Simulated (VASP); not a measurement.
The system is HfZrSe3.

```
Zr Hf Se
1.0
     4.92788    0.00000    0.00000
     0.00000    4.92788    0.00000
     0.00000    0.00000    4.92788
Zr Hf Se
1 1 3
Direct
  0.00000 0.00000 0.00000
  0.50000 0.50000 0.50000
  0.50000 0.50000 0.00000
  0.50000 0.00000 0.50000
  0.00000 0.50000 0.50000
```

The cell was generated, and may not be a known phase.

* Program: VASP 6.6.1
* Task: relaxation of cell and atoms
* Functional: PBE
* Potentials or basis: VASP PAW PBE potentials, release 64 (Zr_sv, Hf_pv, Se)
* Cutoff: 500 eV
* k mesh: 3 × 3 × 3
* Occupations: gaussian, width 0.15 eV
* Spin: no spin polarisation

At the start: pressure 7.9 GPa; volume 23.93 Å³/atom.

Problem. Where does the relaxation end?

Solution. Over 3 steps the energy falls by 50.4 meV/atom and the volume is 26.16 Å³/atom (+9.3 %); space group Pm-3m (No. 221, to 0.1 Å) before and after.

The path:
```csv
step,energy change (eV),largest force (eV/Å),pressure (GPa),volume (Å³)
1,0.0000,0.0000,7.91,119.67
2,-0.0776,0.0000,-4.89,141.33
3,-0.2518,0.0000,-0.06,130.80
```

Final structure:
```yaml
crystal:
  lattice:
    - [5.07614, 0.00000, 0.00000]
    - [0.00000, 5.07614, 0.00000]
    - [0.00000, 0.00000, 5.07614]
  atoms:
    - { symbol: Zr, position: [0.00000, 0.00000, 0.00000] }
    - { symbol: Hf, position: [0.50000, 0.50000, 0.50000] }
    - { symbol: Se, position: [0.50000, 0.50000, 0.00000] }
    - { symbol: Se, position: [0.50000, 0.00000, 0.50000] }
    - { symbol: Se, position: [0.00000, 0.50000, 0.50000] }
```

Caveat: the k points lie up to 0.41 Å⁻¹ apart in the final cell; the highest band isn't always empty, so the run may have too few bands.

Timing: the PBE cell relaxation behind this (5 atoms in its input) took 88 s (wall time) on one MPI rank of Intel Xeon (Emerald Rapids). The command was `mpirun -np 1 vasp_std > vasp.out`. The host was shared with other jobs, which can slow a run.

A closer look at the VASP input:

There is a warning in the output of the VASP run above:

```
Your highest band is occupied at some k-points! Unless you are
performing a calculation for an insulator or semiconductor, without
unoccupied bands, you have included TOO FEW BANDS!! Please increase
the parameter NBANDS in file INCAR to ensure that the highest band
is unoccupied at all k-points. It is always recommended to include
a few unoccupied bands to accelerate the convergence of
molecular-dynamics runs (even for insulators or semiconductors),
since the presence of unoccupied bands improves wavefunction
prediction and helps to suppress 'band-crossings'.
```

With 24 bands the highest one wasn't always empty. A run without an empty band can't tell whether further states should be occupied, and if they should, its results are off.

So the calculation was run again with this line in the INCAR, all else as before:

```
NBANDS = 34
```

The warning no longer appears.

|  | first run | second run |
| --- | --- | --- |
| energy per atom, σ → 0 (eV) | -6.0749 | -6.0808 |
| relaxed volume per atom (Å³) | 26.16 | 26.18 |
| relaxed length of the first cell vector (Å) | 5.076 | 5.078 |

With the change the energy per atom falls by 0.0059 eV. As far as this setting goes, the second run's values are the better ones. But the second run ends far from its input cell, whose plane waves it kept, so it should be relaxed again from there. The other settings and the input cell are as before, and weren't tested.

Both runs used VASP 6.6.1, the later one in a build with local bug fixes that don't change this comparison. The second took 48 s on one core of an Intel Xeon 6975P-C, on a shared host.
